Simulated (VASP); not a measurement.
# MoSeO in VASP: settings compared, part 2 of 2

VASP 6.6.1. The steps go on from the part before.

## (4) Relaxation of cell and atoms, PBE

This run uses another cell than the first one.

INCAR

```
PREC = Accurate ; ENCUT = 600
EDIFF = 1E-6 ; ISMEAR = -1
SIGMA = 0.02 ; LREAL = F
LASPH = T ; NELM = 60
ALGO = Normal ; ISIF = 3
LWAVE = F ; LCHARG = F
LDIPOL = T ; IDIPOL = 3
DIPOL = 0.5 0.5 0.500 ; GGA = PE
IBRION = 2 ; NSW = 80
EDIFFG = -0.005
```

KPOINTS

```
regular mesh
0
Gamma
  12 12 1
```

POSCAR

```
MoSeO
1.0
    3.6387350900      0.0000000000      0.0000000000
   -1.8193675450      3.1512370256      0.0000000000
    0.0000000000      0.0000000000     18.0000000000
Mo O Se
1 1 1
Direct
    0.0000000000      0.0000000000      0.5000000000
    0.3333333333      0.6666666667      0.5821420245
    0.6666666667      0.3333333333      0.4178579755
```

Potentials or basis: VASP PAW PBE potentials, release 64 (Mo_sv, O, Se).

The run is started by

```bash
$ cat potpaw_PBE.64/Mo_sv/POTCAR potpaw_PBE.64/O/POTCAR potpaw_PBE.64/Se/POTCAR > POTCAR
$ mpirun -np 1 vasp_std > vasp.out
```

OUTCAR:

```text
PREC = Accurate
   ENCUT = 600
   EDIFF = 1E-6
   ISMEAR = -1
   LREAL = F
   LASPH = T
   NELM = 60
   ISIF = 3
   GGA = PE
   IBRION = 2
   NSW = 80
   EDIFFG = -0.005

 ion  position               nearest neighbor table
   1  0.000  0.000  0.500-   2 2.57   3 2.57   3 2.57   2 2.57   3 2.57   2 2.57
   2  0.333  0.667  0.582-   1 2.57   1 2.57   1 2.57
   3  0.667  0.333  0.418-   1 2.57   1 2.57   1 2.57

  LATTYP: Found a hexagonal cell.
 ALAT       =     3.6387350900
 C/A-ratio  =     4.9467739626

  Lattice vectors:

 A1 = (   3.6387350900,   0.0000000000,   0.0000000000)
 A2 = (  -1.8193675450,   3.1512370256,   0.0000000000)
 A3 = (   0.0000000000,   0.0000000000,  18.0000000000)

Analysis of symmetry for initial positions (statically):
=====================================================================
 Subroutine PRICEL returns:
 Original cell was already a primitive cell.

 Routine SETGRP: Setting up the symmetry group for a
 hexagonal supercell.

 Subroutine GETGRP returns: Found  6 space group operations
 (whereof  6 operations were pure point group operations)
 out of a pool of 24 trial point group operations.

The static configuration has the point symmetry C_3v.

Analysis of symmetry for dynamics (positions and initial velocities):
=====================================================================
 Subroutine PRICEL returns:
 Original cell was already a primitive cell.

 Routine SETGRP: Setting up the symmetry group for a
 hexagonal supercell.

 Subroutine GETGRP returns: Found  6 space group operations
 (whereof  6 operations were pure point group operations)
 out of a pool of 24 trial point group operations.

The dynamic configuration has the point symmetry C_3v.

 Subroutine INISYM returns: Found  6 space group operations
 (whereof  6 operations are pure point group operations),
 and found     1 'primitive' translations

----------------------------------------------------------------------------------------
[... 145 lines left out ...]
  -------------------------------------------------------------------------------------
  Total       -9.1667132     -9.1667132     -5.7967861      0.0000000     -0.0000000      0.0000000
  in kB      -71.1574233    -71.1574233    -44.9980653      0.0000000     -0.0000000      0.0000000
  external PRESSURE =     -62.4376373 kB  Pullay stress =       0.0000000 kB
[... 92 lines left out ...]
  FREE ENERGIE OF THE ION-ELECTRON SYSTEM (eV)
  ---------------------------------------------------
  free  energy   TOTEN  =       -21.5498926342 eV

  energy  without entropy=      -21.5465546863  energy(sigma->0) =      -21.54822366

 E-fermi :   0.3079     XC(G=0):  -4.3374

 val. band max:        0.3013748350   @ k =   0.3333   0.2500   0.0000
 cond. band min:       0.4086906599   @ k =   0.1667   0.1667   0.0000
 fundamental gap:      0.1073158249
 Fermi energy:         0.3078857848

 k-point     1 :       0.0000    0.0000    0.0000
  band No.  band energies     occupation
      1     -61.6932      2.00000
      2     -35.7969      2.00000
      3     -35.7197      2.00000
      4     -35.7197      2.00000
      5     -21.7395      2.00000
      6     -15.1010      2.00000
[... 372 lines left out ...]
 dipolmoment          -0.000000      0.000000     -0.036189 electrons x Angstroem

 dipolmoment          -0.000000      0.000000      0.071693 electrons x Angstroem

[... ionic steps 4 to 67 ...]

--------------------------------------- Ionic step       68  -------------------------------------------

 number of electron      26.0000001 magnetization

------------------------ aborting loop because EDIFF is reached ----------------------------------------
[... 71 lines left out ...]
 number of electron      26.0000001 magnetization

 dipolmoment           0.000000      0.000000      0.071673 electrons x Angstroem

 Free energy of the ion-electron system (eV)
  ---------------------------------------------------
  ext. energy  EPLUGINS =         0.00000000
  ---------------------------------------------------
  free energy    TOTEN  =       -22.20094656 eV

  energy without entropy =      -22.20015600  energy(sigma->0) =      -22.20055128

 E-fermi :  -0.4069     XC(G=0):  -4.7624

 val. band max:       -0.4192946889   @ k =   0.0000   0.0000   0.0000
 cond. band min:      -0.3969798402   @ k =   0.3333   0.3333   0.0000
 fundamental gap:      0.0223148487
 Fermi energy:        -0.4068582562

 k-point     1 :       0.0000    0.0000    0.0000
  band No.  band energies     occupation
      1     -62.5082      2.00000
      2     -36.6075      2.00000
      3     -36.3997      2.00000
      4     -36.3997      2.00000
      5     -19.7325      2.00000
      6     -15.6876      2.00000
[... 359 lines left out ...]
      6     -13.4028      2.00000
[... 9 lines left out ...]
     16       2.2374      0.00000
     17       3.9329      0.00000

------------------------ aborting loop because EDIFF is reached ----------------------------------------

 vacuum level on the upper side and lower side of the slab       (xc-potential included)         0.745        -0.762

  FORCE on cell =-STRESS in cart. coord.  units (eV):
  Direction    XX          YY          ZZ          XY          YZ          ZX
  --------------------------------------------------------------------------------------
  -------------------------------------------------------------------------------------
  Total       -0.0087225     -0.0087225     -0.0119308      0.0000000     -0.0000000     -0.0000000
  in kB       -0.1117809     -0.1117809     -0.1528957      0.0000000     -0.0000000     -0.0000000
  external PRESSURE =      -0.1254859 kB  Pullay stress =       0.0000000 kB
[... 18 lines left out ...]
  FREE ENERGIE OF THE ION-ELECTRON SYSTEM (eV)
  ---------------------------------------------------
  free  energy   TOTEN  =       -22.2009465625 eV

  energy  without entropy=      -22.2001559973  energy(sigma->0) =      -22.20055128

 reached required accuracy - stopping structural energy minimisation

 vacuum level on the upper side and lower side of the slab         5.327         3.776
```

CONTCAR:

```text
MoSeO
   1.00000000000000
     3.1076092894681544   -0.0000000000000019   -0.0000000000000004
    -1.5538046447340779    2.6912685897262740    0.0000000000000038
     0.0000000000000015    0.0000000000000028   14.9486720291310711
  Mo              O               Se
     1     1     1
Direct
     0.0000000000000000    0.0000000000000000    0.5174314667180501
     0.3333333332999970    0.6666666667000030    0.5866422455573405
     0.6666666667000030    0.3333333332999970    0.3959262877246089

  0.00000000E+00  0.00000000E+00  0.00000000E+00
  0.00000000E+00  0.00000000E+00  0.00000000E+00
  0.00000000E+00  0.00000000E+00  0.00000000E+00
```

It took 35 min on 1 thread of Intel Xeon 6975P-C (Granite Rapids), shared host; peak memory 0.47 GiB.

What came out:

```
Free energy                           : -22.2009 eV
Relaxed cell                          : a = 3.108 Å, b = 3.108 Å, c = 14.949 Å, α = 90.00°, β = 90.00°, γ = 120.00°
Space group after relaxing (to 0.1 Å) : P3m1 (No. 156)
Energy gained by relaxing             : 1039.7 meV/atom
Ionic steps                           : 70
Largest force after relaxing          : 0.003 eV/Å
Band gap on the k mesh                : zero (bands 13 and 14 overlap by 0.02 eV)
```

Forces on the atoms (eV/Å):
```
Mo   0.000  0.000 -0.003
O    0.000  0.000  0.001
Se   0.000  0.000  0.002
```

The path:
| step | energy change (eV) | largest force (eV/Å) | pressure (GPa) | volume (Å³) |
| --- | --- | --- | --- | --- |
| 1 | 0.0000 | 3.8747 | -6.24 | 206.40 |
| 3 | -2.4681 | 5.3974 | 3.12 | 147.28 |
| 5 | -3.0040 | 1.3327 | 3.01 | 142.83 |
| 7 | -3.0922 | 0.2163 | -0.33 | 149.55 |
| 9 | -3.1044 | 0.1998 | -0.21 | 148.53 |
| 11 | -3.1147 | 0.0781 | 0.08 | 146.43 |
| 13 | -3.1148 | 0.0738 | -0.16 | 146.68 |
| 15 | -3.1150 | 0.0480 | -0.04 | 146.49 |
| 17 | -3.1152 | 0.0150 | -0.03 | 146.30 |
| 19 | -3.1152 | 0.0216 | 0.02 | 146.12 |
| 21 | -3.1152 | 0.0323 | 0.01 | 145.91 |
| 23 | -3.1152 | 0.0149 | -0.03 | 145.99 |
| 25 | -3.1153 | 0.0043 | -0.03 | 145.94 |
| 27 | -3.1153 | 0.0193 | -0.01 | 145.66 |
| 29 | -3.1154 | 0.0292 | 0.06 | 145.39 |
| 31 | -3.1154 | 0.0171 | 0.02 | 145.50 |
| 33 | -3.1154 | 0.0283 | -0.03 | 145.40 |
| 35 | -3.1155 | 0.0313 | -0.03 | 145.38 |
| 37 | -3.1155 | 0.0166 | -0.01 | 145.32 |
| 39 | -3.1155 | 0.0109 | 0.00 | 145.28 |
| 41 | -3.1155 | 0.0093 | -0.02 | 145.25 |
| 43 | -3.1156 | 0.0080 | -0.01 | 144.97 |
| 45 | -3.1157 | 0.0135 | 0.05 | 143.82 |
| 47 | -3.1157 | 0.0108 | 0.04 | 143.73 |
| 49 | -3.1158 | 0.0211 | 0.00 | 143.33 |
| 51 | -3.1158 | 0.0471 | -0.06 | 142.67 |
| 53 | -3.1161 | 0.0495 | -0.05 | 141.53 |
| 55 | -3.1169 | 0.0427 | 0.02 | 136.99 |
| 57 | -3.1174 | 0.0275 | 0.21 | 130.58 |
| 59 | -3.1179 | 0.0562 | 0.01 | 127.09 |
| 61 | -3.1183 | 0.0421 | 0.02 | 126.66 |
| 63 | -3.1192 | 0.0226 | 0.04 | 124.71 |
| 65 | -3.1191 | 0.0061 | 0.03 | 125.45 |
| 67 | -3.1192 | 0.0131 | 0.03 | 125.03 |
| 69 | -3.1192 | 0.0069 | -0.04 | 125.05 |
| 70 | -3.1192 | 0.0032 | -0.01 | 125.02 |

Final structure:
```cif
data_structure
_symmetry_space_group_name_H-M 'P 1'
_symmetry_Int_Tables_number 1
_cell_length_a 3.1076
_cell_length_b 3.1076
_cell_length_c 14.9487
_cell_angle_alpha 90.000
_cell_angle_beta 90.000
_cell_angle_gamma 120.000
_cell_volume 125.02
loop_
_atom_site_label
_atom_site_type_symbol
_atom_site_fract_x
_atom_site_fract_y
_atom_site_fract_z
_atom_site_occupancy
Mo1 Mo 0.00000 0.00000 0.51743 1
O1 O 0.33333 0.66667 0.58664 1
Se1 Se 0.66667 0.33333 0.39593 1
```

Caveat: the volume moved by over 15 % at a fixed basis, so the end points are rough; the relaxation moved the vacuum too, so the length across it says nothing of the material.

## (5) Relaxation of cell and atoms, PBEsol

This run uses another cell than the first one.

INCAR

```
SYSTEM = MoSeO
ALGO = Normal
DIPOL = 0.5 0.5 0.303
EDIFF = 1E-6
EDIFFG = -0.005
ENCUT = 600
GGA = PS
IBRION = 2
IDIPOL = 3
ISIF = 3
ISMEAR = -1
LASPH = .True.
LCHARG = .False.
LDIPOL = .True.
LREAL = .False.
LWAVE = .False.
NELM = 60
NSW = 80
PREC = Accurate
SIGMA = 0.02
```

KPOINTS

```
k-points
0
Gamma
  12 12 1
  0 0 0
```

POSCAR

```
MoSeO
1.0
    3.1033013019      0.0000000000      0.0000000000
   -1.5516506510      2.6875377630      0.0000000000
    0.0000000000      0.0000000000     29.7142257640
Mo O Se
1 1 1
Direct
    0.0000000000      0.0000000000      0.3116358869
    0.3333333333      0.6666666667      0.3464979301
    0.6666666667      0.3333333333      0.2505218624
```

The run is started by

```bash
$ cat potpaw_PBE.64/Mo_sv/POTCAR potpaw_PBE.64/O/POTCAR potpaw_PBE.64/Se/POTCAR > POTCAR
$ mpirun -np 1 vasp_std > vasp.out
```

Wall time 41 min (1 thread of Intel Xeon 6975P-C (Granite Rapids), shared host); peak memory 0.58 GiB.

The run converged. Its results:

| Quantity | Value |
| --- | --- |
| Free energy | -23.7631 eV |
| Relaxed cell | a = 3.039 Å, b = 3.039 Å, c = 24.248 Å, α = 90.00°, β = 90.00°, γ = 120.00° |
| Space group after relaxing (to 0.1 Å) | P3m1 (No. 156) |
| Energy gained by relaxing | 12.8 meV/atom |
| Ionic steps | 63 |
| Largest force after relaxing | 0.004 eV/Å |
| Band gap on the k mesh | 0.07 eV |

Forces on the atoms (eV/Å):
```
Mo   0.000  0.000 -0.001
O    0.000  0.000  0.004
Se   0.000  0.000 -0.003
```

The path:
```
step  energy change (eV)  largest force (eV/Å)  pressure (GPa)  volume (Å³)
   1              0.0000                0.3561           -0.95       247.82
   3             -0.0228                0.1532           -0.02       241.44
   5             -0.0271                0.1312            0.00       240.45
   7             -0.0289                0.1726            0.01       239.38
   9             -0.0296                0.0033           -0.03       239.26
  11             -0.0297                0.0219            0.00       239.00
  13             -0.0297                0.0361            0.00       238.49
  15             -0.0297                0.0266            0.00       238.52
  17             -0.0298                0.0089           -0.02       238.10
  19             -0.0298                0.0301           -0.03       237.39
  21             -0.0299                0.0436            0.02       236.17
  23             -0.0302                0.0037            0.02       235.35
  25             -0.0307                0.1698            0.02       231.67
  27             -0.0308                0.1729            0.02       231.26
  29             -0.0312                0.1864            0.00       229.43
  31             -0.0326                0.2271           -0.03       222.03
  33             -0.0342                0.1164           -0.08       208.88
  35             -0.0358                0.0790           -0.05       203.24
  37             -0.0378                0.0823            0.05       197.26
  39             -0.0384                0.0152           -0.01       194.22
  41             -0.0384                0.0099            0.01       193.93
  43             -0.0384                0.0193           -0.01       193.99
  45             -0.0385                0.0253            0.00       194.06
  47             -0.0384                0.0216            0.00       194.01
  49             -0.0385                0.0033           -0.01       194.02
  51             -0.0385                0.0073            0.00       193.98
  53             -0.0385                0.0110            0.00       193.95
  55             -0.0385                0.0117            0.01       193.89
  57             -0.0385                0.0163            0.01       193.84
  59             -0.0385                0.0129            0.01       193.87
  61             -0.0385                0.0121            0.01       193.88
  63             -0.0385                0.0038            0.00       193.93
```

Final structure:
```
Mo O Se
1.0
     3.03893    0.00000    0.00000
    -1.51947    2.63179    0.00000
     0.00000    0.00000   24.24760
Mo O Se
1 1 1
Direct
  0.00000 0.00000 0.31352
  0.33333 0.66667 0.35714
  0.66667 0.33333 0.23800
```

Levels at points of the mesh, in eV from the valence-band top:
| k point | band 10 | band 11 | band 12 | band 13 | band 14 | band 15 | band 16 | band 17 |
| --- | --- | --- | --- | --- | --- | --- | --- | --- |
| (0.00, 0.00, 0.00) | -4.48 | -0.77 | -0.77 | -0.25 | 0.14 | 0.14 | 3.40 | 3.80 |
| (0.50, 0.00, 0.00) | -5.16 | -3.83 | -1.70 | -1.43 | 1.13 | 1.43 | 3.49 | 3.59 |

Caveat: the volume moved by over 15 % at a fixed basis, so the end points are rough; the relaxation moved the vacuum too, so the length across it says nothing of the material; the PAW data sets were made with another functional, which shifts forces and pressure a little.

## (6) The runs side by side

```csv
task,level,cell,cutoff (eV),gap on the mesh (eV),relaxed volume (Å³/atom),largest force (eV/Å)
single point,PBE,"a = 3.120, b = 3.120, c = 29.714 Å, angles 90.0, 90.0, 120.0°, 3 atoms, atomic positions A",520,none,-,0.40
single point,r2SCAN,"a = 3.120, b = 3.120, c = 29.714 Å, angles 90.0, 90.0, 120.0°, 3 atoms, atomic positions A",520,none,-,0.06
relaxation of cell and atoms,PBE,"relaxed from a = 3.639, b = 3.639, c = 18.000 Å, angles 90.0, 90.0, 120.0°, 3 atoms, atomic positions B",600,none,41.67,-
relaxation of cell and atoms,PBEsol,"relaxed from a = 3.103, b = 3.103, c = 29.714 Å, angles 90.0, 90.0, 120.0°, 3 atoms, atomic positions C",600,0.07,64.64,-
```

Alike in all rows: potentials or basis VASP PAW PBE potentials, release 64 (Mo_sv, O, Se); no spin polarisation; k mesh 12 × 12 × 1; smearing fermi-dirac 0.02 eV.

Caveats: the PAW data sets were made with another functional, which shifts forces and pressure a little (at least some runs); the volume moved by over 15 % at a fixed basis, so the end points are rough (at least some runs); the relaxation moved the vacuum too, so the length across it says nothing of the material (at least some runs).

Absolute energies hang on the potentials; compare differences alone.

The gap in the log of VASP goes by the Fermi energy; the results here count the filled bands.

Follow-up:

A setting needs another look in some of the VASP runs behind these results. ISIF = 3 relaxes the whole cell, including the vector across the vacuum. That length has no physical value to relax to, so the relaxed volume means nothing, and if the vacuum shrinks the periodic images begin to interact. Only the in-plane vectors should relax.

The runs in the next table were repeated with the change shown and all else as before. No other runs are compared here.

| run | change | quantity | first run | second run |
| --- | --- | --- | --- | --- |
| MoSeO, PBEsol, 12×12×1 mesh | third vector fixed | length of the vector across the vacuum (Å) | 24.248 | 29.714 |
| MoSeO, PBE, 12×12×1 mesh | third vector fixed | length of the vector across the vacuum (Å) | 14.949 | 18.000 |

The first runs' lengths across the vacuum, and their volumes, are artefacts of the relaxation.

All runs used VASP 6.6.1, the later ones in a build with local bug fixes that don't change this comparison. The second runs took 15 min to 19 min each on one core of an Intel Xeon, on a shared host.
